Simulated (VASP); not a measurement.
Crystal: Mg.

```xyz
2
Lattice="3.2093 0.0000 0.0000 -1.6046 2.7793 0.0000 0.0000 0.0000 5.2103" Properties=species:S:1:pos:R:3 pbc="T T T"
Mg    0.0000    1.8529    1.3026
Mg    1.6046    0.9264    3.9077
```

* Program: VASP 6.6.1
* Task: relaxation of cell and atoms
* Functional: LDA
* Potentials or basis: VASP PAW LDA potentials, release 64 (Mg_sv)
* Cutoff: 600 eV
* k mesh: 11 × 11 × 6
* Occupations: fermi-dirac, width 0.1 eV
* Spin: no spin polarisation

At the start: pressure -2.9 GPa; volume 23.24 Å³/atom.

Problem. Where does the relaxation end?

Solution. Over 3 steps the energy falls by 18.0 meV/atom and the volume is 21.33 Å³/atom (-8.2 %); space group P6_3/mmc (No. 194, to 0.1 Å) before and after.

Step by step:
| step | energy change (eV) | largest force (eV/Å) | pressure (GPa) | volume (Å³) |
| --- | --- | --- | --- | --- |
| 1 | 0.0000 | 0.0000 | -2.86 | 46.47 |
| 2 | -0.0328 | 0.0000 | -0.93 | 43.74 |
| 3 | -0.0359 | 0.0000 | 0.01 | 42.65 |

Final structure:
```
Mg
1.0
     3.11844    0.00000    0.00000
    -1.55922    2.70065    0.00000
     0.00000    0.00000    5.06428
Mg
2
Direct
  0.33333 0.66667 0.25000
  0.66667 0.33333 0.75000
```

Caveat: the cutoff is under 1.25 times the usual one of these potentials, so pressure, stress and relaxed cells hold a basis-set (Pulay) error.

Follow-up:

A setting needs another look in the VASP run above. ENCUT = 600 eV leaves little margin over the default cutoff (ENMAX) of the Mg_sv potential. An incomplete basis shows most in the stress, where it acts as a false pressure (Pulay stress), and so also in a relaxed cell. The usual choice for stresses is about 1.3 times the largest ENMAX.

The run was repeated with this line in the INCAR, and nothing else changed:

```
ENCUT = 650
```

|  | first run | second run |
| --- | --- | --- |
| relaxed volume per atom (Å³) | 21.33 | 21.24 |
| relaxed length of the first cell vector (Å) | 3.118 | 3.114 |
| relaxed length of the third cell vector (Å) | 5.064 | 5.057 |

Here the values hardly move, which could only be known by checking.

Both runs used VASP 6.6.1, the later one in a build with local bug fixes that don't change this comparison. The second took 46 s on one core of an Intel Xeon 6975P-C, on a shared host.

Command line:

```sh
cat potpaw_LDA.64/Mg_sv/POTCAR > POTCAR
mpirun -np 1 vasp_std > vasp.out
```
